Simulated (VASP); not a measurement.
# GaN: a GW gap and what it depends on

Aim: test the GW correction to the gap of GaN. The starting structure is a measured crystal structure from the Crystallography Open Database. The atoms were first relaxed with LDA in that cell, in a run that isn't shown, and the relaxed structure is the one below.

Program: VASP 6.6.1. Level of theory: GW on LDA orbitals, with plane waves and PAW data sets made for GW. Results are calculated unless marked as measured.

### 1. The structure

Symmetry: P6_3mc, No. 186, hexagonal system. The conventional cell has a = 3.197 Å, b = 3.197 Å, c = 5.207 Å, α = 90.00°, β = 90.00°, γ = 120.00°. Nearest to Ga lie 4 N at 1.95 to 1.96 Å. Nearest to N lie 4 Ga at 1.95 to 1.96 Å. Farther neighbours and most contacts between anions are not listed.

### 2. G0W0 (response cutoff 100 eV, 4×4×2 mesh)

It reads the orbitals and their derivatives (WAVECAR and WAVEDER) of a run with the empty bands, which follows a ground-state run; neither is shown.

File INCAR:

```
SYSTEM = GaN
PREC = Accurate
ENCUT = 450
ISMEAR = 0
SIGMA = 0.01
LREAL = .FALSE.
GGA = CA
NBANDS = 112
ALGO = EVGW0
NELMGW = 1
ENCUTGW = 100
NOMEGA = 40
PRECFOCK = Fast
NBANDSGW = 32
LWAVE = .FALSE.
LCHARG = .FALSE.
```

File POSCAR:

```
GaN
1.0
    3.1972000000      0.0000000000      0.0000000000
   -1.5986000000      2.7688564210      0.0000000000
    0.0000000000      0.0000000000      5.2070000000
Ga N
2 2
Direct
    0.3333333333      0.6666666667      0.0916875968
    0.6666666667      0.3333333333      0.5916875968
    0.3333333333      0.6666666667      0.4683124032
    0.6666666667      0.3333333333      0.9683124032
```

File KPOINTS:

```
Automatic mesh
0
Gamma
4 4 2
0 0 0
```

The projector-augmented-wave data sets are Ga_d_GW and N_GW (LDA family, release 64).

Launch:

```sh
$ mpirun -np 8 vasp_std
```

Output:

```text
[banner, memory and clock lines left out]
running    8 mpi-ranks, on    1 nodes
 distrk:  each k-point on    8 cores,    1 groups
 distr:  one band on    1 cores,    8 groups

 POSCAR found type information on POSCAR GaN
 POSCAR found :  2 types and       4 ions
|                                                                             |
|           W    W    AA    RRRRR   N    N  II  N    N   GGGG   !!!           |
|           W    W   A  A   R    R  NN   N  II  NN   N  G    G  !!!           |
|           W    W  A    A  R    R  N N  N  II  N N  N  G       !!!           |
|           W WW W  AAAAAA  RRRRR   N  N N  II  N  N N  G  GGG   !            |
|           WW  WW  A    A  R   R   N   NN  II  N   NN  G    G                |
|           W    W  A    A  R    R  N    N  II  N    N   GGGG   !!!           |
|                                                                             |
|     For optimal performance we recommend to set                             |
|       NCORE = 2 up to number-of-cores-per-socket                            |
|     NCORE specifies how many cores store one orbital (NPAR=cpu/NCORE).      |
|     This setting can greatly improve the performance of VASP for DFT.       |
|     The default, NCORE=1 might be grossly inefficient on modern             |
|     multi-core architectures or massively parallel machines. Do your [...]  |
|     Unfortunately you need to use the default for GW and RPA                |
|     calculations (for HF NCORE is supported but not extensively tested      |
|     yet).                                                                   |
|                                                                             |

|                                                                             |
|           W    W    AA    RRRRR   N    N  II  N    N   GGGG   !!!           |
|           W    W   A  A   R    R  NN   N  II  NN   N  G    G  !!!           |
|           W    W  A    A  R    R  N N  N  II  N N  N  G       !!!           |
|           W WW W  AAAAAA  RRRRR   N  N N  II  N  N N  G  GGG   !            |
|           WW  WW  A    A  R   R   N   NN  II  N   NN  G    G                |
|           W    W  A    A  R    R  N    N  II  N    N   GGGG   !!!           |
|                                                                             |
|     The default for ENCUTGWSOFT is different in this version of VASP.       |
|     please manually set ENCUTGWSOFT =100 in the INCAR file.                 |
|                                                                             |

 LDA part: xc-table for (Slater(with rela. corr.)+CA(PZ))
 , standard interpolation
 found WAVECAR, reading the header
 POSCAR, INCAR and KPOINTS ok, starting setup
 FFT: planning ... GRIDC
 FFT: planning ... GRID_SOFT
 FFT: planning ... GRID
 reading WAVECAR
 the WAVECAR file was read successfully
 initial charge from wavefunction
 available memory per node:     28.98 GB, setting MAXMEM to     29678

 The Fermi energy was updated, please check that it is located mid-gap
 values below the HOMO (VB) or above the LUMO (CB) will cause erroneous energies
 E-fermi :   5.7244

 calculate exact exchange contribution
 the WAVEDER file was read successfully
energies w=
    0.000    0.000    0.792    0.000    1.578    0.000    2.356    0.000
    3.122    0.000    3.873    0.000    4.607    0.000    5.325    0.000
    6.027    0.000    6.715    0.000    7.391    0.000    8.057    0.000
    8.717    0.000    9.374    0.000   10.031    0.000   10.694    0.000
   11.366    0.000   12.053    0.000   12.759    0.000   13.492    0.000
   14.259    0.000   15.069    0.000   15.932    0.000   16.859    0.000
   17.868    0.000   18.978    0.000   20.214    0.000   21.607    0.000
   23.203    0.000   25.058    0.000   27.256    0.000   29.915    0.000
   33.209    0.000   37.412    0.000   42.971    0.000   50.673    0.000
   62.044    0.000   80.473    0.000  115.320    0.000  205.425    0.000
 responsefunction array rank=     120
 LDA part: xc-table for (Slater(with rela. corr.)+CA(PZ))
 , standard interpolation

 min. memory requirement per mpi rank     77.2 MB, per node    617.4 MB

 allocating   5 responsefunctions rank=   120
 shmem allocating  40 responsefunctions rank=   120
 response function shared by NCSHMEM nodes    1
 Doing            5  frequencies on each core in blocks of           40
NQ=   1    0.0000    0.0000    0.0000,
|.........|.........|.........|.........|.........|.........|.........|.........
 performed        165000 updates of chi_q(r,r)
 total number of BLAS operations         12.99 Gflops
NQ=   2    0.2500    0.0000    0.0000,
|.........|.........|.........|.........|.........|.........|.........|.........
 performed        459000 updates of chi_q(r,r)
 total number of BLAS operations         40.99 Gflops
NQ=   3    0.5000    0.0000    0.0000,
|.........|.........|.........|.........|.........|.........|.........|.........
 performed        710000 updates of chi_q(r,r)
 total number of BLAS operations         63.61 Gflops
NQ=   4    0.2500    0.2500    0.0000,
|.........|.........|.........|.........|.........|.........|.........|.........
 performed       1047000 updates of chi_q(r,r)
 total number of BLAS operations         94.54 Gflops
NQ=   5    0.0000    0.0000    0.5000,
|.........|.........|.........|.........|.........|.........|.........|.........
 performed       1212000 updates of chi_q(r,r)
 total number of BLAS operations        112.37 Gflops
NQ=   6    0.2500    0.0000    0.5000,
|.........|.........|.........|.........|.........|.........|.........|.........
 performed       1506000 updates of chi_q(r,r)
 total number of BLAS operations        138.86 Gflops
NQ=   7    0.5000    0.0000    0.5000,
|.........|.........|.........|.........|.........|.........|.........|.........
 performed       1757000 updates of chi_q(r,r)
 total number of BLAS operations        158.99 Gflops
NQ=   8    0.2500    0.2500    0.5000,
|.........|.........|.........|.........|.........|.........|.........|.........
 performed       2094000 updates of chi_q(r,r)
 total number of BLAS operations        188.21 Gflops
 resolving degeneracies of screened two electron integrals

 calculate QP shifts <psi_nk| G(iteration)W_0 |psi_nk>: iteration 1
 entering main loop
```

The job ended after 18 s (8 MPI ranks of Intel Xeon Platinum 8488C (Sapphire Rapids), shared host; peak memory 1.1 GiB; 2.3 min of CPU time).

Lines that name or quote the potential files are left out of all logs, and their timing lines are given in words.

From OUTCAR (step 2):

```text
ion  position               nearest neighbor table
   1  0.333  0.667  0.092-   4 1.95   4 1.95   4 1.95   3 1.96
   2  0.667  0.333  0.592-   3 1.95   3 1.95   3 1.95   4 1.96
   3  0.333  0.667  0.468-   2 1.95   2 1.95   2 1.95   1 1.96
   4  0.667  0.333  0.968-   1 1.95   1 1.95   1 1.95   2 1.96

  LATTYP: Found a hexagonal cell.
 ALAT       =     3.1972000000
 C/A-ratio  =     1.6286125360

 Subroutine GETGRP returns: Found 12 space group operations
 (whereof  6 operations were pure point group operations)

The static configuration has the point symmetry C_3v.
 The point group associated with its full space group is C_6v.

 Found      8 irreducible k-points:

   k-points           NKPTS =      8   k-points in BZ     NKDIM =     32   number of bands    NBANDS=    112

   dimension x,y,z NGX =    24 NGY =   24 NGZ =   36
   dimension x,y,z NGXF=    48 NGYF=   48 NGZF=   72

   ENCUT  =  450.0 eV  33.07 Ry    5.75 a.u.   5.53  5.53  9.01*2*pi/ulx,y,z

   NELECT =      36.0000    total number of electrons

  energy-cutoff  :      450.00
  volume of cell :       46.10
      direct lattice vectors                 reciprocal lattice vectors
     3.197200000  0.000000000  0.000000000     0.312773677  0.180579967  0.000000000
    -1.598600000  2.768856421  0.000000000     0.000000000  0.361159933  0.000000000
     0.000000000  0.000000000  5.207000000     0.000000000  0.000000000  0.192049165

 k-points in reciprocal lattice and weights: Automatic mesh
   0.00000000  0.00000000  0.00000000       0.031
   0.25000000  0.00000000  0.00000000       0.188
   0.50000000  0.00000000  0.00000000       0.094
   0.25000000  0.25000000  0.00000000       0.188
   0.00000000  0.00000000  0.50000000       0.031
   0.25000000  0.00000000  0.50000000       0.188
   0.50000000  0.00000000  0.50000000       0.094
   0.25000000  0.25000000  0.50000000       0.188

 E-fermi :   5.7244

 QP shifts <psi_nk| G(iteration)W_0 |psi_nk>: iteration 1
 for sc-GW calculations column KS-energies equals QP-energies in previous step
 and V_xc(KS)=  KS-energies - (<T + V_ion + V_H > + <T+V_H+V_ion>^1  + <V_x>^1)
 k-point   1 :       0.0000    0.0000    0.0000
  band No.  KS-energies  QP-energies   sigma(KS)   V_xc(KS)     V^pw_x(r,r')   Z            occupation Imag(sigma)
    ...
     15       3.7641       3.4885     -17.3249     -16.9604     -20.7996       0.7560       2.0000       0.1348
     16       4.7542       4.5957     -17.9651     -17.7560     -21.2431       0.7576       2.0000       0.1262
     17       4.7975       4.6216     -18.0815     -17.8496     -21.4000       0.7583       2.0000       0.1252
     18       4.7975       4.6216     -18.0815     -17.8496     -21.4000       0.7583       2.0000       0.1252
     19       6.6514       7.5726     -12.5308     -13.7017      -8.8933       0.7867       0.0000      -0.0977
     20       8.8765       9.9925     -11.5601     -12.9660      -7.3366       0.7938       0.0000      -0.1156
     21      13.7785      15.1173     -13.1367     -14.9441      -7.7667       0.7407       0.0000      -0.2098
     22      14.4255      15.5379     -10.3053     -11.7176      -5.2995       0.7876       0.0000      -0.1704
    ...

 k-point   2 :       0.2500    0.0000    0.0000
  band No.  KS-energies  QP-energies   sigma(KS)   V_xc(KS)     V^pw_x(r,r')   Z            occupation Imag(sigma)
    ...
     15       1.9221       1.5011     -16.5731     -16.0109     -20.1933       0.7488       2.0000       0.1560
     16       2.8119       2.4595     -16.5764     -16.1073     -20.1503       0.7513       2.0000       0.1459
     17       4.0803       3.8565     -17.3443     -17.0489     -20.6567       0.7576       2.0000       0.1295
     18       4.2995       4.0826     -17.6900     -17.4040     -21.0687       0.7581       2.0000       0.1292
     19       8.9753      10.0607     -12.9631     -14.3591      -9.0600       0.7775       0.0000      -0.1116
     20      10.5240      11.6905     -11.4037     -12.8814      -6.9542       0.7894       0.0000      -0.1281
     21      11.9722      13.1222     -11.6615     -13.1485      -6.9633       0.7734       0.0000      -0.1514
     22      13.1081      14.2785     -11.8936     -13.4149      -7.0610       0.7694       0.0000      -0.1647
    ...

 k-point   3 :       0.5000    0.0000    0.0000
  band No.  KS-energies  QP-energies   sigma(KS)   V_xc(KS)     V^pw_x(r,r')   Z            occupation Imag(sigma)
    ...
     15       0.5779       0.1139     -15.1709     -14.5416     -19.0339       0.7372       2.0000       0.1919
     16       2.0567       1.6640     -16.0614     -15.5353     -19.7511       0.7465       2.0000       0.1587
     17       2.5744       2.1923     -15.9041     -15.3972     -19.2540       0.7539       2.0000       0.1416
     18       3.7986       3.5410     -17.3245     -16.9835     -20.7870       0.7557       2.0000       0.1362
     19       9.6519      10.5108     -10.3328     -11.4046      -6.0634       0.8013       0.0000      -0.1224
     20      10.2057      11.3155     -12.1093     -13.5233      -7.7980       0.7848       0.0000      -0.1262
     21      10.6690      11.6511     -11.6155     -12.8699      -7.4066       0.7829       0.0000      -0.1271
     22      13.1761      14.7459     -13.7210     -15.8314      -8.5531       0.7438       0.0000      -0.1877
    ...

 k-point   4 :       0.2500    0.2500    0.0000
  band No.  KS-energies  QP-energies   sigma(KS)   V_xc(KS)     V^pw_x(r,r')   Z            occupation Imag(sigma)
    ...
     15       0.7202       0.2110     -15.0879     -14.3988     -18.8874       0.7388       2.0000       0.1844
     16       0.8092       0.4004     -15.2726     -14.7210     -19.0057       0.7412       2.0000       0.1831
     17       2.6976       2.3089     -16.4266     -15.9088     -19.9649       0.7505       2.0000       0.1458
     18       2.8766       2.5332     -16.4476     -15.9908     -19.8996       0.7520       2.0000       0.1419
     19      10.3761      11.1029     -10.2182     -11.1314      -5.9557       0.7958       0.0000      -0.1266
     20      11.2898      12.6863     -13.4187     -15.2465      -8.8527       0.7641       0.0000      -0.1427
     21      12.3800      13.4854     -11.9713     -13.4043      -7.3491       0.7714       0.0000      -0.1540
     22      12.4513      14.0528     -13.2821     -15.3854      -8.4729       0.7614       0.0000      -0.1555
    ...

[... 4 further parts left out ...]
```

G0W0 (response cutoff 100 eV, 4×4×2 mesh): the quasiparticle gap on this mesh is 2.951 eV, +1.097 eV from the LDA gap on the same points, with 112 bands.

### 3. G0W0 (response cutoff 160 eV, 4×4×2 mesh)

It reads the orbitals and their derivatives (WAVECAR and WAVEDER) of a run with the empty bands, which follows a ground-state run; neither is shown.

Changes to INCAR since step 2:

```diff
@@ -7,6 +7,6 @@
 GGA = CA
-NBANDS = 112
+NBANDS = 216
 ALGO = EVGW0
 NELMGW = 1
-ENCUTGW = 100
+ENCUTGW = 160
 NOMEGA = 40
```

POSCAR is that of step 2.

KPOINTS is that of step 2.

Launch:

```sh
$ mpirun -np 8 vasp_std
```

Output:

```text
[banner, memory and clock lines left out]
running    8 mpi-ranks, on    1 nodes
[...]
[... a notice as in an earlier step ...]

|                                                                             |
|           W    W    AA    RRRRR   N    N  II  N    N   GGGG   !!!           |
|           W    W   A  A   R    R  NN   N  II  NN   N  G    G  !!!           |
|           W    W  A    A  R    R  N N  N  II  N N  N  G       !!!           |
|           W WW W  AAAAAA  RRRRR   N  N N  II  N  N N  G  GGG   !            |
|           WW  WW  A    A  R   R   N   NN  II  N   NN  G    G                |
|           W    W  A    A  R    R  N    N  II  N    N   GGGG   !!!           |
|                                                                             |
|     The default for ENCUTGWSOFT is different in this version of VASP.       |
|     please manually set ENCUTGWSOFT =160 in the INCAR file.                 |
|                                                                             |

[...]
total number of BLAS operations        553.31 Gflops
NQ=   4    0.2500    0.2500    0.0000,
|.........|.........|.........|.........|.........|.........|.........|.........
 performed       2099000 updates of chi_q(r,r)
 total number of BLAS operations        778.72 Gflops
NQ=   5    0.0000    0.0000    0.5000,
|.........|.........|.........|.........|.........|.........|.........|.........
 performed       2437000 updates of chi_q(r,r)
 total number of BLAS operations        902.81 Gflops
NQ=   6    0.2500    0.0000    0.5000,
|.........|.........|.........|.........|.........|.........|.........|.........
 performed       3024000 updates of chi_q(r,r)
 total number of BLAS operations       1118.06 Gflops
NQ=   7    0.5000    0.0000    0.5000,
|.........|.........|.........|.........|.........|.........|.........|.........
 performed       3528000 updates of chi_q(r,r)
 total number of BLAS operations       1292.70 Gflops
NQ=   8    0.2500    0.2500    0.5000,
|.........|.........|.........|.........|.........|.........|.........|.........
 performed       4198000 updates of chi_q(r,r)
 total number of BLAS operations       1524.75 Gflops
 resolving degeneracies of screened two electron integrals

 calculate QP shifts <psi_nk| G(iteration)W_0 |psi_nk>: iteration 1
 entering main loop
[key lines of the parts left out:]
E-fermi :   5.7244
```

Wall time 36 s (8 MPI ranks); peak memory 1.5 GiB; 4.7 min of CPU time.

Parts of OUTCAR (step 3):

```text
 QP shifts <psi_nk| G(iteration)W_0 |psi_nk>: iteration 1
 for sc-GW calculations column KS-energies equals QP-energies in previous step
 and V_xc(KS)=  KS-energies - (<T + V_ion + V_H > + <T+V_H+V_ion>^1  + <V_x>^1)
 k-point   1 :       0.0000    0.0000    0.0000
  band No.  KS-energies  QP-energies   sigma(KS)   V_xc(KS)     V^pw_x(r,r')   Z            occupation Imag(sigma)
    ...
     15       3.7641       3.2468     -17.6474     -16.9604     -20.7996       0.7529       2.0000       0.1456
     16       4.7542       4.3474     -18.2955     -17.7560     -21.2431       0.7541       2.0000       0.1410
     17       4.7975       4.3752     -18.4090     -17.8496     -21.4000       0.7549       2.0000       0.1402
     18       4.7975       4.3752     -18.4090     -17.8496     -21.4000       0.7549       2.0000       0.1402
     19       6.6514       7.3836     -12.7675     -13.7017      -8.8933       0.7837       0.0000      -0.0829
     20       8.8765       9.8158     -11.7803     -12.9660      -7.3366       0.7921       0.0000      -0.0983
     21      13.7785      14.8770     -13.4583     -14.9441      -7.7667       0.7393       0.0000      -0.1753
     22      14.4255      15.3651     -10.5244     -11.7176      -5.2995       0.7875       0.0000      -0.1463
    ...

[... 1 part as in an earlier step ...]

[... 2 further parts left out ...]
[key lines of the parts left out:]
E-fermi :   5.7244
```

G0W0 (response cutoff 160 eV, 4×4×2 mesh): the quasiparticle gap on this mesh is 3.008 eV, +1.155 eV from the LDA gap on the same points, with 216 bands.

### A fault in the set-up: too few frequencies

The frequency grid of the run of step 3 drew no warning, which doesn't mean that it is fine enough. With NOMEGA = 40 and the range left to VASP, the grid reaches 206 eV, and near 10 eV its points lie 0.66 eV apart. Unless CSHIFT is set, fewer frequencies also mean a wider broadening of the response, and a wide broadening shifts the quasiparticle levels.

The cure is more frequencies, with the end of the grid's dense part (OMEGAMAX) set by hand. CSHIFT is fixed as well, or the broadening would change with every grid. After a fresh ground state and empty bands, the GW step runs with these changes:

```diff
-NOMEGA = 40
+NOMEGA = 384
+MAXMEM = 1400
+OMEGAMAX = 30
+CSHIFT = 0.2
```

MAXMEM only caps each rank's memory. Started by `mpirun -np 8 vasp_std`, it gives these band edges in OUTCAR:

```text
 k-point   1 :       0.0000    0.0000    0.0000
  band No.  KS-energies  QP-energies   sigma(KS)   V_xc(KS)     V^pw_x(r,r')   Z            occupation Imag(sigma)
    ...
     18       4.7975       4.4002     -18.3807     -17.8496     -21.4000       0.7481       2.0000       0.0198
     19       6.6514       7.3546     -12.7924     -13.7017      -8.8933       0.7733       0.0000      -0.0527
```

All runs of the test:

| run | NOMEGA | OMEGAMAX (eV) | CSHIFT (eV) | spacing near 10 eV (eV) | gap (eV) | wall time |
| --- | --- | --- | --- | --- | --- | --- |
| first run | 40 | default | default | 0.66 | 3.008 | 36 s |
| the same again | 40 | default | default | 0.66 | 3.008 | 61 s |
| test | 192 | 30 | 0.4 | 0.30 | 2.978 | 75 s |
| test | 192 | 30 | 0.2 | 0.30 | 2.953 | 77 s |
| rerun | 384 | 30 | 0.2 | 0.15 | 2.954 | 1.7 min |

Doubling the grid from 192 to 384 points moves the gap by 2 meV. Halving the broadening from 0.4 to 0.2 eV moves it by 25 meV. So the frequency integration is now good to about 0.02 eV. Differences are taken before rounding. The first run was on 8 MPI ranks of Intel Xeon Platinum 8488C (Sapphire Rapids), shared host. The new runs used another build of VASP 6.6.1, on 8 MPI ranks of AMD EPYC (Zen 4) in a virtual machine, shared host.

Each of these GW runs was repeated in this way:

| run | first gap (eV) | rerun (eV) | change (eV) | NOMEGA | last doubling (eV) | wall time, on various hosts |
| --- | --- | --- | --- | --- | --- | --- |
| G0W0 on LDA, 112 bands, ENCUTGW 100 eV (step 2) | 2.951 | 2.900 | -0.051 | 40 → 384 | +0.004 | 18 s (8 ranks) → 5 min (8 ranks) |
| G0W0 on LDA, 216 bands, ENCUTGW 160 eV (step 3) | 3.008 | 2.954 | -0.054 | 40 → 384 | +0.002 | 36 s (8 ranks) → 1.7 min (8 ranks) |

The coarse grids put every gap about 0.05 eV too high. The reruns' values replace them. Differences between these gaps change by up to 0.003 eV. Anything else that rests on VASP's first quasiparticle levels still carries the first grid's error. The reruns keep the bands, response cutoff and k mesh of the first, so they say nothing about convergence in those.

[end of part 1 of 2]

[Lines on the potential files, build, host, timing and source positions are cut from VASP's logs without a mark.]

[Logs are printed without paths, hosts, clocks, repeated set-up lines and the standing remarks that a program may print on its own settings, such as how far it seeks lower states.]

[Hosts, paths, dates, database ids (printed as entryN), source tags and the programs' standing remarks are cut or masked in the printed files.]
